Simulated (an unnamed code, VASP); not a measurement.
# GaP: VASP beside the unnamed code, part 2 of 2

Wanted: the spread between two codes on one cell, functional and k mesh. The cell is taken from a series of runs on this material, whose earlier steps may have relaxed, scaled, displaced or heated it; both programs get it as it stands.

VASP 6.6.1 and the unnamed code.

So far: The structure; VASP: zone-centre phonons, LDA.

**3. The unnamed code: zone-centre phonons, LDA**

Level of this step: the unnamed code beside VASP: Kohn-Sham DFT, plane waves, LDA (unnamed code).

The unnamed code runs on its default PAW (the set named soft_2) files.

The same cell, functional (in two slightly different forms) and mesh now go to the unnamed code, which takes its cutoff from its data sets.

Input file input.yaml:

```yaml
crystal:
  lattice:
    - [0.0, 2.682103863, 2.682103863]
    - [2.682103863, 0.0, 2.682103863]
    - [2.682103863, 2.682103863, 0.0]
  atoms:
    - { symbol: Ga, position: [0.0, 0.0, 0.0] }
    - { symbol: P, position: [0.25, 0.25, 0.25] }
kpoints:
  mp_grid: { grid: [8, 8, 8] }
hamiltonian:
  xc: lda
scf:
  occupations: { method: fixed }
output:
  eigenvalues: true
phonons:
  method: dfpt
  dielectric: true
  rigid_motions: translations
  qmesh: [4, 4, 4]
  temperatures: { t_max: 1000, t_step: 50 }
  qpath:
    path:
      - [[0.0, 0.0, 0.0], [-0.5, -0.5, 0.0], [-0.375, -0.375, 0.25]]
      - [[-0.375, 0.0, 0.375], [0.0, 0.0, 0.0], [0.0, 0.0, 0.5], [-0.5, -0.25, 0.25], [-0.5, -0.5, 0.0]]
    npoints: 10
```

Launch:

```bash
> dft run input.yaml --threads 4 --pin off --max-ram 16384MiB --backend cpu --events-out ev --progress --plain --runs-dir out
```

Numbers of over 12 decimals in the logs are rounded to 6 here.

The program printed:

```text
Warning: phonons: the dynamical matrix that this run interpolates holds no multipole term above the dipole-dipole one, and a site of this crystal is no centre of inversion, so its interpolated transverse optical and acoustic branches and sound speeds can stay off near Gamma, and the density of states and the thermodynamics with them. What a run solves at a wave vector of phonons.qpoints, Gamma apart, where the deck admits one, is free of this, and under fd what a larger phonons.supercell samples
Engine: dft, x86_64-unknown-linux-gnu
Pseudopotentials: kind: paw
Pseudopotential: Ga, paw, valence charge 13, recommended cutoff 420 eV (normal), Ga.paw
Pseudopotential: P, paw, valence charge 5, recommended cutoff 420 eV (normal), P.paw
Functional definition: SPW92
  exchange = slater_x
  correlation = pw_c
Crystal: 2 atoms, lattice volume = 38.588 Å³
Basis set: ecut = 420 eV, 749 PW (Γ), exchange–correlation on 54×54×54 points (8 copies of the dense FFT grid, shifted against one another)
Bands: 13, of which v1, the nominal top of the filled ones, is band 9 counted from 1 (8 counted from 0)
Symmetry: 24 space group operations
k-points: 95 of 512 (irreducible under 4 space group operations, time reversal used)
Non-local potential: Ga, projectors of the file, l = 0: 2, l = 1: 2, l = 2: 3, l = 3: 1
Non-local potential: P, projectors of the file, l = 0: 2, l = 1: 2, l = 2: 2
PAW form: soft (Blöchl's): semilocal exchange-correlation on the pseudo side does not see the compensation charge
PAW frozen core: Ga, regenerated for the run's functional, and the local potential with it (the file was generated under x = pbe(κ = 0.804, μ = 0.219515), c = pbe(β = 0.066725))
PAW frozen core: P, regenerated for the run's functional, and the local potential with it (the file was generated under x = pbe(κ = 0.804, μ = 0.219515), c = pbe(β = 0.066725))
PAW one-centre angular grid: Ga, 590 points (default); XC on 64 Gauss nodes
PAW one-centre angular grid: P, 110 points (default); XC on 64 Gauss nodes
Initial density: superposition of atomic densities (neutral atoms: chi_scale 0, normalization atom), corrected by the library's trained network
Initial wavefunctions: pseudopotential atomic-orbital guess
Functional: x = slater, c = lda
SCF iter   1: F=—  HF=-4433.768831 eV  |F-HF|=—  |Δ(HF+E_count)|=         —  Δρ=6.42e-3  dr2=1.52e-2  ethr=1.77e-3  ⟨swp⟩=5.0  Hψ=6524  notcnv=0  defer=167
preconditioner: auto → none  [insulator: Δε(μ)=1.342 eV  Ē_g=15.715 eV  n_scr=14 (ndim 8)  ℏωp=25.4 eV  f_vac=0.008  ε∞_Penn≈3.6]
SCF iter   2: F=—  HF=-4433.763477 eV  |F-HF|=—  |Δ(HF+E_count)|=   5.35e-3  Δρ=3.03e-3  dr2=1.46e-3  ethr=8.43e-5  ⟨swp⟩=2.8  Hψ=2466  notcnv=0  defer=186
SCF iter   3: F=—  HF=-4433.763119 eV  |F-HF|=—  |Δ(HF+E_count)|=   3.58e-4  Δρ=9.52e-4  dr2=2.47e-4  ethr=8.10e-6  ⟨swp⟩=2.7  Hψ=2393  notcnv=0  defer=186
SCF iter   4: F=—  HF=-4433.763029 eV  |F-HF|=—  |Δ(HF+E_count)|=   8.98e-5  Δρ=3.72e-4  dr2=2.30e-5  ethr=1.37e-6  ⟨swp⟩=2.0  Hψ=2306  notcnv=0  defer=178
SCF iter   5: F=—  HF=-4433.763025 eV  |F-HF|=—  |Δ(HF+E_count)|=   3.90e-6  Δρ=2.04e-5  dr2=1.00e-7  ethr=1.28e-7  ⟨swp⟩=2.4  Hψ=2042  notcnv=0  defer=151
SCF iter   6: F=—  HF=-4433.763022 eV  |F-HF|=—  |Δ(HF+E_count)|=   3.03e-6  Δρ=4.53e-6  dr2=5.15e-9  ethr=5.56e-10  ⟨swp⟩=2.2  Hψ=2109  notcnv=0  defer=149
SCF iter   7: F=-4433.763022 eV  HF=-4433.763022 eV  |F-HF|=6.28e-11  |Δ(HF+E_count)|=   1.55e-9  Δρ=4.01e-7  dr2=4.04e-11  ethr=1.00e-12  ⟨swp⟩=11.1  Hψ=10738  notcnv=0
SCF 1 converged in 7 iterations: F = -4433.763022 eV  dr2 = 4.04e-11
  greatest PAW one-centre occupation: 0.994 electrons in one spin orbital (limit 2), on the Ga atom at site 0 (counted from 0), in its partial waves of l = 2
DFPT response loops at Γ: preconditioner auto → none (the input reference at scf.mixing.eps_inf says where Resta's filter doesn't serve); β = 0.50; Broyden in place of MSR1
── the response to a field inside a basis, on 10×10×10 k-points: an SCF that follows is theirs, and a resumed run solves both again ──
Bands: 10, of which v1, the nominal top of the filled ones, is band 9 counted from 1 (8 counted from 0)
k-points: 110
Initial density: handed on by an earlier stage of this run
Initial wavefunctions: pseudopotential atomic-orbital guess (no wavefunctions were taken with the density)
Eigensolver: Dense (110 Hₖ)
SCF iter   1: F=—  HF=-4433.765005 eV  |F-HF|=—  |Δ(HF+E_count)|=         —  Δρ=1.74e-4  dr2=7.89e-6  ethr=1.00e-1
preconditioner: auto → none  [insulator: Δε(μ)=1.484 eV  Ē_g=13.323 eV  n_scr=14 (ndim 8)  ℏωp=25.4 eV  f_vac=0.003  ε∞_Penn≈4.6]
SCF iter   2: F=—  HF=-4433.765003 eV  |F-HF|=—  |Δ(HF+E_count)|=   2.41e-6  Δρ=1.06e-4  dr2=1.57e-6  ethr=4.38e-8
SCF iter   3: F=—  HF=-4433.765003 eV  |F-HF|=—  |Δ(HF+E_count)|=   1.37e-7  Δρ=1.91e-5  dr2=5.46e-8  ethr=8.72e-9
SCF iter   4: F=-4433.765003 eV  HF=-4433.765003 eV  |F-HF|=1.77e-8  |Δ(HF+E_count)|=   1.79e-8  Δρ=5.32e-6  dr2=9.63e-9  ethr=3.04e-10
SCF 1 converged in 4 iterations: F = -4433.765003 eV  dr2 = 9.63e-9
DFPT response loops at Γ: mixed as the last ones told, above
[...]
Internal energy: -4433.763022 eV  (E = F + TS)
E sigma→0 (E₀):  -4433.763022 eV
Fermi energy:    7.460746 eV
--- Per-component energies (eV) ---
  E_band       = -55.505455
  E_kinetic    = 188.197126
  E_local      = -2173.649790  (includes V_loc(G=0)·N_el)
  E_nonlocal   = 462.062430
  E_hartree    = 1005.146253
  E_xc         = -130.928595
  E_vxc        = -120.687968  (∫ρ·V_xc dr)
  E_paw        = -2452.675116  (= ΣΔE_a)
  E_vpaw       = -421.719356  (= ΣTr[D̂ρ^β])
  E_aug_tail   = -0.000123  (compensation charges beyond the density's cutoff)
  E_ewald      = -1333.761038
  E_core_change = 1.845831  (= ΣΔE_core)
  E_smearing   = -0.000000  (= −TS)
  E_closure    = -0.000000  (closes the sum)
  Σ components = -4433.763022   (vs F -4433.763022, Δ=0.00e0)
--- Band table (eV; the first three rows and the last of 95) ---
  k-point 0: bands = [... 5 lower, -5.4288, 7.4607, 7.4607, 7.4607, 9.4686, 11.2321, 11.2321, 11.2321]
  k-point 1: bands = [... 5 lower, -5.2133, 5.7745, 7.2083, 7.2083, 9.9976, 11.6066, 11.6066, 11.9149]
  k-point 2: bands = [... 5 lower, -4.6012, 3.4145, 6.7418, 6.7418, 9.6142, 12.1304, 12.1304, 13.8878]
  k-point 94: bands = [... 5 lower, -2.0878, 0.6050, 3.6081, 3.7488, 12.0629, 12.4293, 13.4523, 13.5617]
--- Phonons (Γ-DFPT): 2 representative perturbations + reference, on 95 of 512 k-points (Σ response iterations 6) ---
  k mesh reduced under 4 symmetry operations, with k and −k counted as one. Each operation leaves every solved perturbation unchanged. A smaller set is not considered because the run solves the response to a homogeneous field
  ASR residual: 2.035e-4 → 0.000e0 eV/Å²; symmetrization residual: 3.156e-6 eV/Å²
  ASR residual per site (eV/Å²): 1.17e-5 2.04e-4
  Γ frequencies (cm⁻¹): 0.00 0.00 0.00 371.64 371.64 371.64
  ε∞ (high-frequency dielectric tensor):
       10.538284    -0.000000    -0.000000
       -0.000000    10.538284     0.000000
       -0.000000     0.000000    10.538284
  ε⁰ (static dielectric tensor: ions relaxed, cell fixed):
       12.300429    -0.000000    -0.000000
       -0.000000    12.300429     0.000000
       -0.000000     0.000000    12.300429
  ε⁰ − ε∞ (ionic part):
        1.762146     0.000000     0.000000
        0.000000     1.762146     0.000000
        0.000000     0.000000     1.762146
  softest optical mode at Γ: 371.64 cm⁻¹; the repairs (sum rule, projections) moved no ω² at Γ by more than (1.40 cm⁻¹)²
  Born effective charges Z* (e; rows j = field, columns β = displacement):
    site 0:
         2.02322    0.00000    0.00000
         0.00000    2.02322    0.00000
         0.00000    0.00000    2.02322
    site 1:
        -2.02322   -0.00000   -0.00000
        -0.00000   -2.02322   -0.00000
        -0.00000   -0.00000   -2.02322
  Z* charge neutrality: 1.179e-4 e pre-enforcement
  solved inside a basis spanned on kpoints, on 10×10×10 k-points transformed towards the longest dipole: ε∞ is read to err by 2.9e-2, Z* by 1.4e-2 e (field_mesh: kpoints solves on kpoints); Z* is corrected for what the basis lacks
  optical modes at Γ without the LO–TO term, one row a degenerate level:
      ω (cm⁻¹)  modes    IR ((D/Å)²/amu)
        371.64      3            13.2104
  optical modes at Γ + LO–TO along q̂ = [1.0000, 0.0000, 0.0000]:
      ω (cm⁻¹)  modes    IR ((D/Å)²/amu)
        371.64      2             8.8069
        401.52      1             4.4035
  optical modes at Γ + LO–TO along q̂ = [0.0000, 1.0000, 0.0000]:
      ω (cm⁻¹)  modes    IR ((D/Å)²/amu)
        371.64      2             8.8069
        401.52      1             4.4035
  optical modes at Γ + LO–TO along q̂ = [0.0000, 0.0000, 1.0000]:
      ω (cm⁻¹)  modes    IR ((D/Å)²/amu)
        371.64      2             8.8069
        401.52      1             4.4035
--- Phonons (arbitrary-q DFPT): 8 irreducible q on the 4×4×4 mesh ---
  q = [0.0000, 0.0000, 0.0000] (star 1, of the zone-centre solve; hermiticity 5.79e-7, symmetrization 5.50e-14): -0.00 -0.00 -0.00 371.64 371.64 371.64
  q = [0.0000, 0.0000, 0.2500] (star 8, 2 solved perturbations on 288 of 512 k-point pairs; hermiticity 2.32e-7, symmetrization 9.76e-13): 65.83 65.83 164.00 369.62 369.62 391.99
  q = [0.0000, 0.0000, -0.5000] (star 4, 2 solved perturbations on 150 of 512 k-point pairs; hermiticity 2.39e-7, symmetrization 8.08e-13): 77.36 77.36 235.97 370.43 370.43 377.92
  q = [0.0000, 0.2500, 0.2500] (star 6, 4 solved perturbations in 528 linear systems a pass and spin channel, the states on 164 of 512 k-point pairs; hermiticity 2.27e-7, symmetrization 1.54e-13): 88.63 88.63 169.48 367.98 367.98 393.53
  q = [0.0000, 0.2500, -0.5000] (star 24, 4 solved perturbations in 1600 linear systems a pass and spin channel, the states on 512 of 512 k-point pairs; hermiticity 1.26e-7, symmetrization 4.03e-13): 97.18 130.84 216.70 351.74 368.46 396.44
  q = [0.0000, 0.2500, -0.2500] (star 12, 4 solved perturbations in 904 linear systems a pass and spin channel, the states on 288 of 512 k-point pairs; hermiticity 1.93e-7, symmetrization 2.33e-13): 93.40 130.64 195.66 353.10 366.47 399.56
  q = [0.0000, -0.5000, -0.5000] (star 3, 4 solved perturbations in 308 linear systems a pass and spin channel, the states on 95 of 512 k-point pairs; hermiticity 1.79e-9, symmetrization 3.73e-13): 99.61 99.61 254.95 370.36 370.36 373.63
  q = [0.2500, -0.5000, -0.2500] (star 6, 4 solved perturbations in 502 linear systems a pass and spin channel, the states on 164 of 512 k-point pairs; hermiticity 1.30e-7, symmetrization 5.95e-13): 123.55 142.66 220.23 334.94 372.54 401.32
  sum rule: each row above includes the acoustic sum rule's correction from the zone centre's row sums; it moved no ω² by more than (1.34 cm⁻¹)²
  mesh force constants: q→R imaginary residual 1.87e-18; ASR residual 2.035e-4 → 0.000e0 eV/Å²; symmetrization residual 5.329e-15 eV/Å²
  interpolated dispersion: 63 rows × 6 modes
  density of states and harmonic sums: on the 20×20×20 q-mesh, interpolated from the force constants of a 4×4×4 supercell (with the dipole–dipole term)
  largest difference from the sums on the solved wave vectors: F 9.61e-3 eV, S 1.36e-5 and C_V 4.00e-6 eV/K
  zero-point energy: 0.094766 eV/cell   skipped modes (ω ≤ 0): 3   left out of the sums: 6.25e-5 of the cell's modes: C_V's classical limit lies that fraction below 3 k_B per atom; for a crystal, a wire or a layer, F and S can be off by more, and a phonons.interpolated_qmesh denser along its periods is the remedy for the sampling
[key lines of the parts left out:]
SCF converged after 7 iterations
Free energy (F): -4433.763022 eV
```

Wall time 46 s (4 threads of Intel Xeon Platinum 8488C (Sapphire Rapids), shared host); peak memory 1 GiB.

**4. Differences**

Known differences besides the potentials themselves: fixed occupations in the unnamed code, narrow Gaussian smearing in VASP; VASP's run holds the zone centre alone; VASP's response is taken on the typed mesh, the unnamed code refines its own for the field response alone; the cutoff is 420 eV in the unnamed code and 500 eV in VASP; VASP's log shows a relativistic correction to its local exchange, the unnamed code's none. Total energies have different zeros and are not compared.

The two programs side by side:

```
                                     quantity  unnamed  VASP  difference
                                        ε∞ xx   10.54  11.30     -6.72 %
                                        ε∞ yy   10.54  11.30     -6.72 %
                                        ε∞ zz   10.54  11.30     -6.72 %
Born charge of Ga1 (mean of the diagonal) (e)    2.02   2.09       -0.07
 Born charge of P2 (mean of the diagonal) (e)   -2.02  -2.09       +0.07
                   optical mode 1 to 3 (cm⁻¹)   371.6  371.3     +0.10 %
```

Modes are paired by rising frequency, not by their patterns, so a pair may set unlike modes beside each other; they are those without the splitting of longitudinal modes.

**5. What came out**

```json
{
  "difference in ε∞ xx (zone-centre phonons, LDA)": "-6.7 %"
}
```

**Reading.** The difference in ε∞ xx is -6.7 % (zone-centre phonons, LDA), beyond the 5 % picked in this series as the mark of a large difference. What causes the difference of the zone-centre phonons, LDA pair stays open here. How closely two codes agree says nothing of how well the functional describes the real material.

**A fault in the set-up: too coarse a k mesh for the dielectric tensor**

The run discussed here is from an earlier part, so its input isn't shown above.

The dielectric tensor of VASP's phonon run of GaP at LDA comes from a 8×8×8 mesh. It converges far more slowly with the k mesh than the energy does, because the transitions with the least energy weigh most and often lie in a small part of the zone. VASP doesn't warn of that, so only denser meshes can show it.

The rerun has a denser mesh (without the modes, to save time). Changes to INCAR:

```diff
-IBRION = 8
-KPAR = 2
+KPAR = 8
```

KPOINTS:

```
Automatic mesh
0
Gamma
16 16 16
0 0 0
```

KPAR shares the k points among the ranks. The runs of the test:

| run | k mesh | ε∞ xx | Born charge xx of the first Ga (e) | Born charge xx of the first P (e) |
| --- | --- | --- | --- | --- |
| first run | 8×8×8 | 11.297 | 2.092 | -2.092 |
| the same again | 8×8×8 | 11.297 | 2.092 | -2.092 |
| test | 12×12×12 | 10.564 | 2.041 | -2.041 |
| rerun | 16×16×16 | 10.477 | 2.037 | -2.037 |

The last step of the series changes these results by at most 0.088 in ε∞ and 0.005 e, which is about how well the rerun is converged in this setting. The first run was on 2 MPI ranks of Intel Xeon Platinum 8175M at 2.50GHz (Skylake/Cascade Lake), shared host. The new runs used another build of VASP 6.6.1, on 8 MPI ranks of AMD EPYC (Zen 3) in a virtual machine, shared host.

ε∞ xx goes from 11.297 to 10.477 (-7.3 %), the Born charge xx of the first Ga goes from 2.092 to 2.037 e (-2.6 %) and the Born charge xx of the first P goes from -2.092 to -2.037 e (-2.6 %). These values supersede the first ones. Other numbers and conclusions above still rest on the first settings, and may be off too.

Beside the unnamed code, whose run is unchanged and keeps its own mesh (differences are the unnamed code less VASP):

| quantity | unnamed code | VASP, first | VASP, rerun | difference, first | difference, rerun |
| --- | --- | --- | --- | --- | --- |
| ε∞ xx | 10.538 | 11.297 | 10.477 | -0.759 | +0.061 |
| mean Born charge of the first Ga (e) | 2.023 | 2.092 | 2.037 | -0.069 | -0.014 |
| mean Born charge of the first P (e) | -2.023 | -2.092 | -2.037 | +0.069 | +0.014 |

The rerun lies closer to the unnamed code in every row, so VASP's set-up was at least part of the first difference there.

[Lines on the potential files, build, host, timing and source positions are cut from VASP's logs without a mark.]

[Logs are printed without paths, hosts, clocks, repeated set-up lines and the standing remarks that a program may print on its own settings, such as how far it seeks lower states.]

[Hosts, paths, dates, database ids (printed as entryN), source tags and the programs' standing remarks are cut or masked in the printed files.]

[VASP runs that did not converge can be left out without a line of their own.]
